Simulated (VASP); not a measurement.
# The (0 0 1) face of Hf2Cu in VASP

Aim: model the (0 0 1) face of Hf2Cu by a slab and find how far its highest filled level lies below the vacuum. The start is a cell from a database of measured crystal structures.

Main program and level: VASP 6.6.1; PBEsol with D3(BJ); plane waves and PAW (Hf_pv, Cu_pv).

Most raw output is cut from this account.

**1. Set-up**

The structure is tetragonal, space group I4/mmm (No. 139). The conventional cell has a = 3.170 Å, b = 3.170 Å, c = 11.133 Å, α = 90.00°, β = 90.00°, γ = 90.00°. Nearest to Hf lie 4 Cu at 2.86 Å and 8 Hf at 3.01 to 3.17 Å. Cu has 8 Hf at 2.86 Å and 4 Cu at 3.17 Å nearest. Farther neighbours are not listed.

**2. The bulk reference**

The surface energy counts from the bulk crystal, run with the slab's cutoff and functional on a dense mesh.

INCAR reads:

```
SYSTEM = Hf2Cu
PREC = Normal
ENCUT = 370
EDIFF = 1E-05
NELM = 120
ISMEAR = 0
SIGMA = 0.1
LREAL = .FALSE.
ALGO = Fast
GGA = PS
IVDW = 12
NBANDS = 24
LORBIT = 11
LWAVE = .FALSE.
LCHARG = .FALSE.
KPAR = 2
```

POSCAR reads:

```
Hf2Cu
1.0
   -1.5847500000      1.5847500000      5.5666500000
    1.5847500000     -1.5847500000      5.5666500000
    1.5847500000      1.5847500000     -5.5666500000
Hf Cu
2 1
Direct
    0.6600000000      0.6600000000      0.0000000000
    0.3400000000      0.3400000000      0.0000000000
    0.0000000000      0.0000000000      0.0000000000
```

KPOINTS reads:

```
Automatic mesh
0
Gamma
18 18 18
0 0 0
```

Potentials, in the order of the species: Hf_pv and Cu_pv (PBE family, release 64).

Started as:

```console
$ mpirun -np 2 vasp_std
```

The job ended after 4.4 min (2 MPI ranks of Intel Xeon Platinum 8259CL at 2.50GHz (Skylake/Cascade Lake), shared host; peak memory 0.9 GiB; 8.6 min of CPU time).

This run has no spin polarisation. Its electron count is odd, so without a moment it is a metal by construction. Harder data sets than Hf_pv exist (the GW ones), and pressures, volumes and forces can shift noticeably with them. The PAW data sets were made with PBE, which is usual practice but a small mismatch for other functionals. Dispersion corrections of this kind ignore metallic screening and tend to overbind metals.

This step gave:

* electronic cycles: 21
* electrons: 37
* free energy (TOTEN): -27.31 eV
* energy at zero smearing: -27.30 eV
* Fermi energy: 5.244 eV
* labelled metallic, from the levels on this mesh: yes

Force by atom:

| atom | x (eV/Å) | y (eV/Å) | z (eV/Å) | size |
| --- | --- | --- | --- | --- |
| Hf1 | 0.000 | 0.000 | -0.669 | 0.669 |
| Hf2 | 0.000 | 0.000 | 0.669 | 0.669 |
| Cu3 | 0.000 | 0.000 | 0.000 | 0.000 |

The bulk cell was not relaxed and keeps forces of up to 0.67 eV/Å. A relaxed slab gains this strain too, so surface energies counted from it come out too low.

Energy at zero smearing: -27.30169 eV.

**3. Surface relaxation**

System of this step: Hf2Cu. The cell holds 6 atoms: 4 Hf and 2 Cu. Its edges and angles: a = 3.170 Å, b = 3.170 Å, c = 24.352 Å, α = 90.0°, β = 90.0°, γ = 90.0°. It derives from Hf2Cu. The (0 0 1) slab of Hf2Cu, cut from the database cell. Vacuum lies along c.

The free atoms relax, while those held by selective dynamics keep their cut positions.

INCAR: that of step 2 with these lines changed.

```diff
@@ -11,3 +11,3 @@
 IVDW = 12
-NBANDS = 24
+NBANDS = 45
 LORBIT = 11
@@ -16 +16,10 @@
 KPAR = 2
+IBRION = 2
+NSW = 40
+ISIF = 2
+EDIFFG = -0.03
+POTIM = 0.4
+MAXMIX = 40
+IDIPOL = 3
+LDIPOL = .TRUE.
+DIPOL = 0.5 0.5 0.502
```

POSCAR reads:

```
Hf2Cu
1.0
    3.1695000000      0.0000000000      0.0000000000
    0.0000000000      3.1695000000      0.0000000000
    0.0000000000      0.0000000000     24.3519720000
Hf Cu
4 2
Selective dynamics
Direct
    0.5000000000      0.5000000000      0.3079832700  F F F
    0.0000000000      0.0000000000      0.3902761600  F F F
    0.0000000000      0.0000000000      0.5365746100  T T T
    0.5000000000      0.5000000000      0.6188675000  T T T
    0.5000000000      0.5000000000      0.4634253900  F F F
    0.0000000000      0.0000000000      0.6920167300  T T T
```

KPOINTS reads:

```
Automatic mesh
0
Gamma
8 8 1
0 0 0
```

Started as:

```console
$ mpirun -np 2 vasp_std
```

It took 7.5 min on 2 MPI ranks; peak memory 0.47 GiB.

The run keeps the 8 symmetry operations of its start, so it cannot find a distortion of lower symmetry.

Relaxation path:

| step | energy less that of the first step (eV) | largest force (eV/Å) |
| --- | --- | --- |
| 1 | 0.0000 | 1.0205 |
| 2 | -0.0699 | 0.6920 |
| 3 | -0.0959 | 0.4328 |
| 4 | -0.0964 | 0.4711 |
| 5 | -0.1123 | 0.3858 |
| 6 | -0.1401 | 0.3542 |
| 7 | -0.1088 | 0.6208 |
| 8 | -0.1434 | 0.4087 |
| 9 | -0.1586 | 0.3477 |
| 10 | -0.1685 | 0.5224 |
| 11 | -0.1805 | 0.4059 |
| 12 | -0.2000 | 0.0977 |
| 13 | -0.2028 | 0.1550 |
| 14 | -0.2057 | 0.1148 |
| 15 | -0.2062 | 0.0989 |
| 16 | -0.2065 | 0.0748 |
| 17 | -0.2065 | 0.0675 |
| 18 | -0.2065 | 0.0714 |
| 19 | -0.2068 | 0.0205 |

The atoms that moved most (Å):

| atom | dx | dy | dz | length |
| --- | --- | --- | --- | --- |
| Cu6 | 0.000 | 0.000 | -0.435 | 0.435 |
| Hf3 | 0.000 | 0.000 | -0.183 | 0.183 |
| Hf4 | 0.000 | 0.000 | -0.163 | 0.163 |

The relaxed structure:

```
Hf Cu
1.0
     3.16950    0.00000    0.00000
     0.00000    3.16950    0.00000
     0.00000    0.00000   24.35197
Hf Cu
4 2
Direct
  0.50000 0.50000 0.30798
  0.00000 0.00000 0.39028
  0.00000 0.00000 0.52907
  0.50000 0.50000 0.61218
  0.50000 0.50000 0.46343
  0.00000 0.00000 0.67413
```

This step gave:

```yaml
electronic_cycles: 281
electrons: 74
free_energy_toten: -51.5046 eV
energy_at_zero_smearing: -51.4934 eV
fermi_energy: 0.1706 eV
dipole_moment: 0, 0, 0.02961 e·Å
```

The run ended after 19 ionic steps, 0.207 eV below its first step, once the forces on the free atoms met EDIFFG = -0.03.

Only the dipole across the slab is computed (IDIPOL = 3); zeros along the plane are no results.

VASP counts the dipole in electrons times Å, so a positive number points the physical dipole along −c.

**4. Potential and states of the slab**

A static run writes the electrostatic potential without exchange and correlation (LVHAR), which is flat in the vacuum and gives the level to count from. The dipole correction cancels the field that unlike faces would set up across the vacuum.

INCAR reads:

```
SYSTEM = Hf2Cu
PREC = Normal
ENCUT = 370
EDIFF = 1E-06
NELM = 120
ISMEAR = 0
SIGMA = 0.1
LREAL = .FALSE.
ALGO = Fast
GGA = PS
IVDW = 12
NBANDS = 55
LORBIT = 11
LWAVE = .FALSE.
LCHARG = .TRUE.
IDIPOL = 3
LDIPOL = .TRUE.
DIPOL = 0.5 0.5 0.496
LVHAR = .TRUE.
LVACPOTAV = .TRUE.
LELF = .TRUE.
NEDOS = 1500
```

POSCAR reads:

```
Hf2Cu
1.0
    3.1695000000      0.0000000000      0.0000000000
    0.0000000000      3.1695000000      0.0000000000
    0.0000000000      0.0000000000     24.3519720000
Hf Cu
4 2
Direct
    0.5000000000      0.5000000000      0.3079832700
    0.0000000000      0.0000000000      0.3902761600
    0.0000000000      0.0000000000      0.5290722880
    0.5000000000      0.5000000000      0.6121763257
    0.5000000000      0.5000000000      0.4634253900
    0.0000000000      0.0000000000      0.6741337230
```

KPOINTS is that of step 3.

Started as:

```console
$ mpirun -np 2 vasp_std
```

The job ended after 2.5 min (2 MPI ranks; peak memory 0.39 GiB).

This step gave:

```
electronic cycles                          : 68
Fermi energy                               : 0.1717 eV
DOS at the Fermi level                     : 4.755 states/eV/cell
dipole moment                              : 0, 0, 0.02970 e·Å
vacuum levels                              : 4.639, 4.099 eV
work functions of the upper and lower face : 4.467, 3.927 eV
```

The density of states has structure finer than the step of the table below, so its rows give means over 0.5 eV, whole bins alone (the curve runs from -12.0 to 7.83 eV). Peaks (eV: height): total -3.41: 19.6, -2.95: 15.7, 1.80: 9.57, 2.27: 9.80; Hf s -6.31: 0.426, -5.27: 0.428, -4.11: 0.470, -2.37: 0.381; Hf p -0.98: 1.09, 0.07: 0.839, 2.27: 0.845, 2.62: 0.710; Hf d 1.34: 5.01, 1.80: 6.38, 2.27: 5.63, 5.75: 4.81; Cu s -5.15: 0.230, -4.57: 0.245, 4.47: 0.27, 7.48: 0.211.

Means over bins of 0.116 eV. Density of states against energy, zero at the Fermi level; means over each step; values in states/eV/cell:

| energy (eV) | total | Hf s | Hf p | Hf d | Cu s | Cu p | Cu d |
| --- | --- | --- | --- | --- | --- | --- | --- |
| -8.5 | 0 | 0 | 0 | 0 | 0 | 0 | 0 |
| -8.0 | 0.0289 | 0.00858 | 3.4e-4 | 6.6e-6 | 0.00329 | 3.8e-5 | 0 |
| -7.5 | 0.289 | 0.0825 | 0.00765 | 5.0e-4 | 0.0330 | 0.00105 | 2.5e-4 |
| -7.0 | 0.256 | 0.0697 | 0.0108 | 9.0e-4 | 0.0294 | 0.00134 | 4.9e-4 |
| -6.5 | 0.748 | 0.190 | 0.0467 | 0.0110 | 0.0812 | 0.00735 | 0.00423 |
| -6.0 | 0.560 | 0.142 | 0.0375 | 0.00886 | 0.0586 | 0.00590 | 0.00472 |
| -5.5 | 1.12 | 0.228 | 0.0958 | 0.0518 | 0.119 | 0.0160 | 0.0393 |
| -5.0 | 1.43 | 0.270 | 0.121 | 0.0936 | 0.130 | 0.0195 | 0.104 |
| -4.5 | 3.21 | 0.406 | 0.184 | 0.333 | 0.185 | 0.0321 | 0.875 |
| -4.0 | 8.14 | 0.414 | 0.247 | 0.763 | 0.168 | 0.0526 | 4.54 |
| -3.5 | 16.9 | 0.251 | 0.371 | 1.04 | 0.148 | 0.0585 | 12.4 |
| -3.0 | 14.0 | 0.228 | 0.281 | 0.633 | 0.0813 | 0.0454 | 10.9 |
| -2.5 | 5.88 | 0.279 | 0.263 | 0.781 | 0.0982 | 0.0673 | 3.07 |
| -2.0 | 4.23 | 0.223 | 0.304 | 1.10 | 0.120 | 0.0567 | 1.23 |
| -1.5 | 4.68 | 0.186 | 0.366 | 1.76 | 0.0893 | 0.0595 | 0.826 |
| -1.0 | 7.94 | 0.148 | 0.901 | 3.51 | 0.107 | 0.0837 | 0.841 |
| -0.5 | 4.17 | 0.0390 | 0.473 | 1.79 | 0.0166 | 0.0944 | 0.306 |
| 0.0 | 4.70 | 0.0592 | 0.675 | 1.65 | 0.0171 | 0.167 | 0.211 |
| 0.5 | 4.38 | 0.0306 | 0.596 | 1.80 | 0.0217 | 0.174 | 0.269 |
| 1.0 | 6.03 | 0.0674 | 0.533 | 3.02 | 0.0329 | 0.179 | 0.349 |
| 1.5 | 7.24 | 0.0583 | 0.463 | 4.46 | 0.0120 | 0.112 | 0.199 |
| 2.0 | 8.48 | 0.0685 | 0.557 | 5.35 | 0.0213 | 0.0731 | 0.328 |
| 2.5 | 6.12 | 0.0547 | 0.577 | 3.40 | 0.0309 | 0.0540 | 0.232 |
| 3.0 | 2.74 | 0.0237 | 0.286 | 1.57 | 0.0335 | 0.0374 | 0.0792 |
| 3.5 | 3.56 | 0.0578 | 0.271 | 1.73 | 0.0296 | 0.107 | 0.144 |
| 4.0 | 3.88 | 0.0592 | 0.193 | 1.60 | 0.0542 | 0.163 | 0.0899 |
| 4.5 | 5.11 | 0.0833 | 0.280 | 2.52 | 0.152 | 0.158 | 0.126 |
| 5.0 | 5.57 | 0.0649 | 0.235 | 3.48 | 0.0200 | 0.0878 | 0.101 |
| 5.5 | 6.05 | 0.0662 | 0.231 | 3.91 | 0.0240 | 0.0570 | 0.0901 |
| 6.0 | 3.99 | 0.0769 | 0.230 | 1.98 | 0.108 | 0.0513 | 0.0556 |
| 6.5 | 4.63 | 0.128 | 0.335 | 2.55 | 0.0453 | 0.0503 | 0.0498 |
| 7.0 | 3.84 | 0.138 | 0.361 | 2.24 | 0.0519 | 0.0755 | 0.0414 |
| 7.5 | 1.58 | 0.0809 | 0.151 | 0.569 | 0.106 | 0.0481 | 0.0271 |

Zero at the Fermi level. The planar average of the electrostatic potential by height:

| height (Å) | planar average of the electrostatic potential (eV) |
| --- | --- |
| 0.0 | 4.10 |
| 0.5 | 3.94 |
| 1.0 | 3.94 |
| 1.5 | 3.94 |
| 2.0 | 3.94 |
| 2.5 | 3.94 |
| 3.0 | 3.93 |
| 3.5 | 3.93 |
| 4.0 | 3.91 |
| 4.5 | 3.85 |
| 5.0 | 3.69 |
| 5.5 | 3.23 |
| 6.0 | 1.96 |
| 6.5 | -1.28 |
| 7.0 | -5.36 |
| 7.5 | -7.10 |
| 8.0 | -5.22 |
| 8.5 | -3.48 |
| 9.0 | -5.10 |
| 9.5 | -6.92 |
| 10.0 | -5.35 |
| 10.5 | -3.10 |
| 11.0 | -6.10 |
| 11.5 | -7.10 |
| 12.0 | -4.76 |
| 12.5 | -6.21 |
| 13.0 | -6.89 |
| 13.5 | -4.62 |
| 14.0 | -3.58 |
| 14.5 | -5.76 |
| 15.0 | -7.13 |
| 15.5 | -5.64 |
| 16.0 | -6.52 |
| 16.5 | -7.11 |
| 17.0 | -1.38 |
| 17.5 | 2.85 |
| 18.0 | 4.01 |
| 18.5 | 4.34 |
| 19.0 | 4.43 |
| 19.5 | 4.46 |
| 20.0 | 4.47 |
| 20.5 | 4.47 |
| 21.0 | 4.47 |
| 21.5 | 4.47 |
| 22.0 | 4.47 |
| 22.5 | 4.47 |
| 23.0 | 4.47 |
| 23.5 | 4.47 |
| 24.0 | 4.42 |

Density of states in the PAW spheres, an atom over height of the layer and energy from the Fermi level.

Ten even steps from '0' (0.0 states/eV) to '9' (8.6 states/eV), each cell a mean:
```
000000
100000
000000
110110
100110
000000
000000
001001
000008
004009
009004
005001
001000
000000
000000
000000
000000
000000
000000
000000
000000
000000
```
Columns: height of the layer (Å) from 7.5 to 16.4 (not evenly spaced); rows upwards: energy from the Fermi level (eV) from -7.9 to 0.5.

Force by atom:

| atom | x (eV/Å) | y (eV/Å) | z (eV/Å) | size |
| --- | --- | --- | --- | --- |
| Hf1 | 0.000 | 0.000 | 0.441 | 0.441 |
| Hf2 | 0.000 | 0.000 | -0.097 | 0.097 |
| Hf3 | 0.000 | 0.000 | 0.022 | 0.022 |
| Hf4 | 0.000 | 0.000 | 0.007 | 0.007 |
| Cu5 | 0.000 | 0.000 | -0.356 | 0.356 |
| Cu6 | 0.000 | 0.000 | -0.016 | 0.016 |

ELF in the ca plane at fractional y = 0.000, with atoms of Hf and Cu within 0.2 Å of it. It is the smooth field of the valence electrons, not physical close to the nuclei.

Values, 5 rows by 16 columns, each cell a mean:
```
0.00 0.02 0.11 0.40 0.62 0.56 0.32 0.31 0.27 0.25 0.32 0.32 0.41 0.25 0.19 0.18
0.05 0.01 0.07 0.31 0.40 0.48 0.44 0.26 0.28 0.31 0.25 0.43 0.46 0.32 0.21 0.16
0.00 0.02 0.07 0.28 0.32 0.45 0.67 0.24 0.34 0.36 0.24 0.65 0.46 0.34 0.30 0.18
0.00 0.01 0.08 0.34 0.47 0.50 0.36 0.34 0.26 0.28 0.34 0.36 0.45 0.30 0.19 0.16
0.00 0.02 0.13 0.43 0.67 0.57 0.32 0.20 0.28 0.24 0.22 0.30 0.39 0.23 0.16 0.21
```
Columns run along c (16.0 Å, from fractional 0.10 to 0.76 of the cell), rows up along a (3.2 Å). Atoms in or near the plane, at fractional coordinates: Hf at (0.39, 0.00), Hf at (0.53, 0.00), Cu at (0.67, 0.00).

Electrostatic potential energy in the ca plane at fractional y = 0.000, with atoms of Hf and Cu within 0.2 Å of it. With pseudopotentials it is smooth inside the atoms' cores, unlike the true potential.

Values in eV, 5 rows by 16 columns, each cell a mean:
```
  4   4   4   4   4   2 -11 -20  -5  -5 -20 -11   2 -13 -21   1
  4   4   4   4   2   1  -3  -8   0   0  -8  -3   1  -1  -2   3
  4   4   4   3   1   0   1  -2   2   2  -2   1   0   1   3   4
  4   4   4   4   2   1  -5 -13  -2  -2 -13  -6   1  -4  -8   3
  4   4   4   4   4   3 -13 -22  -7  -7 -22 -13   2 -15 -23   1
```
Columns run along c (16.0 Å, from fractional 0.10 to 0.76 of the cell; values clipped at the 3rd and 97th percentile), rows up along a (3.2 Å). Atoms in or near the plane, at fractional coordinates: Hf at (0.39, 0.00), Hf at (0.53, 0.00), Cu at (0.67, 0.00).

Valence density in the ca plane at fractional y = 0.000, with atoms of Hf and Cu within 0.2 Å of it. It is the smooth field of the valence electrons, not physical close to the nuclei.

Ten steps, logarithmic in the rise over the least value, from '0' (0 e/Å³) to '9' (30 e/Å³), each cell a mean:
```
00000000000000001245542100135543111125985100
00000000000000011123431100123432111112442000
00000000000000011111111000111111111111110000
00000000000000111111100000101111111111000000
00000000000000111111110001111111111111100000
00000000000000011112221000112221111111221000
00000000000000001134442100134442111114774100
00000000000000001245543100145553111126996200
```
Columns run along c (16.0 Å, from fractional 0.10 to 0.76 of the cell), rows up along a (3.2 Å). Atoms in or near the plane, at fractional coordinates: Hf at (0.39, 0.00), Hf at (0.53, 0.00), Cu at (0.67, 0.00).

The density of states holds every band computed, so its fall toward the upper end of the range is no gap.

The map of layer states is cut here 0.5 eV above the Fermi level, so it leaves out the states above that.

The vacuum level lies 4.47 eV above the Fermi level at the upper face; the two faces differ by 0.54 eV, the step that the slab's dipole of 0.030 e·Å makes.

VASP counts the dipole in electrons times Å, so a positive number points the physical dipole along −c.

The program found no field-free point at its default tolerance, but its printed level agrees with the flat part of the planar average.

On this mesh the fine structure of the density of states is sampling noise, and high empty states may be cut by the number of bands.

**5. The slab in a field, field -0.2**

A field across the slab, with the atoms held, gives the electronic response: the dipole changes linearly with the field, and the energy has a linear term from the slab's own dipole and a quadratic one from its polarisability.

INCAR reads:

```
SYSTEM = Hf2Cu
PREC = Normal
ENCUT = 370
EDIFF = 1E-06
NELM = 120
ISMEAR = 0
SIGMA = 0.1
LREAL = .FALSE.
ALGO = Fast
GGA = PS
IVDW = 12
NBANDS = 45
LORBIT = 11
LWAVE = .FALSE.
LCHARG = .FALSE.
KPAR = 2
IDIPOL = 3
LDIPOL = .TRUE.
DIPOL = 0.5 0.5 0.496
EFIELD = -0.2
LVHAR = .TRUE.
```

POSCAR is that of step 4.

KPOINTS is that of step 4.

Started as:

```console
$ mpirun -np 2 vasp_std
```

Run time: 2.8 min. Hardware: 2 MPI ranks; peak memory 0.45 GiB.

The electronic loop did not meet EDIFF within NELM cycles, so this run is left out of the comparison.

**Going back to the run that failed**

The run in a field in step 5 didn't reach self-consistency in the 120 steps that NELM allowed. Late in its longest cycle it stood at:

```text
RMM: 118    -0.487664813964E+02    0.10410E-04    0.92803E-05   365   0.155E-02    0.143E-02
RMM: 119    -0.487664640431E+02    0.17353E-04    0.16330E-04   298   0.154E-02    0.146E-02
RMM: 120    -0.487664532897E+02    0.10753E-04    0.95773E-05   321   0.153E-02
```

VASP says so:

```text
 -----------------------------------------------------------------------------
|                                                                             |
|           W    W    AA    RRRRR   N    N  II  N    N   GGGG   !!!           |
|           W    W   A  A   R    R  NN   N  II  NN   N  G    G  !!!           |
|           W    W  A    A  R    R  N N  N  II  N N  N  G       !!!           |
|           W WW W  AAAAAA  RRRRR   N  N N  II  N  N N  G  GGG   !            |
|           WW  WW  A    A  R   R   N   NN  II  N   NN  G    G                |
|           W    W  A    A  R    R  N    N  II  N    N   GGGG   !!!           |
|                                                                             |
|     The electronic self-consistency was not achieved in the given           |
|     number of steps (NELM). The forces and other quantities evaluated       |
|     might not be reliable so examine the results carefully. If you find     |
|     spurious results, we suggest increasing NELM, if you were close to      |
|     convergence or switching to a different ALGO or adjusting the           |
|     density mixing parameters otherwise.                                    |
|                                                                             |
 -----------------------------------------------------------------------------
```

The new tries, beside the failed run:

| run | outcome | wall time |
| --- | --- | --- |
| first run | not converged after 120 cycles | 2.8 min |
| the same settings | not converged after 120 cycles | 100 s |
| Davidson's method in place of the faster RMM-DIIS and more electronic steps | converged after 103 cycles | 87 s |

The first run was on 2 MPI ranks of Intel Xeon Platinum 8259CL at 2.50GHz (Skylake/Cascade Lake), shared host. The new runs used another build of VASP 6.6.1, on 4 MPI ranks of AMD EPYC (Zen 3) in a virtual machine, shared host. The input that worked differs from the first in these lines:

```diff
-NELM = 120
+NELM = 400
-ALGO = Fast
+ALGO = Normal
-KPAR = 2
+KPAR = 4
```

KPAR shares the k points among the ranks. Started by `mpirun -np 4 vasp_std`, it ends with:

```text
DAV: 101    -0.491970964964E+02   -0.34979E-04   -0.84231E-06  1079   0.149E-02    0.111E-02
DAV: 102    -0.491971232740E+02   -0.26778E-04   -0.30702E-06  1114   0.777E-03    0.668E-03
DAV: 103    -0.491971236232E+02   -0.34924E-06   -0.19049E-07   830   0.276E-03
   1 F= -.51512969E+02 E0= -.51501185E+02  d E =-.235676E-01
```

Among its results: energy -51.5012 eV; no gap.

(Continued in part 2 of 2.)

[Lines on the potential files, build, host, timing and source positions are cut from VASP's logs without a mark.]

[Logs are printed without paths, hosts, clocks, repeated set-up lines and the standing remarks that a program may print on its own settings, such as how far it seeks lower states.]

[Hosts, paths, dates, database ids (printed as entryN), source tags and the programs' standing remarks are cut or masked in the printed files.]

[In band tables of VASP the shares of atoms and orbitals are scaled to a sum of 1 inside the atoms' spheres.]

[Runs that stopped without an error message from VASP are left out.]
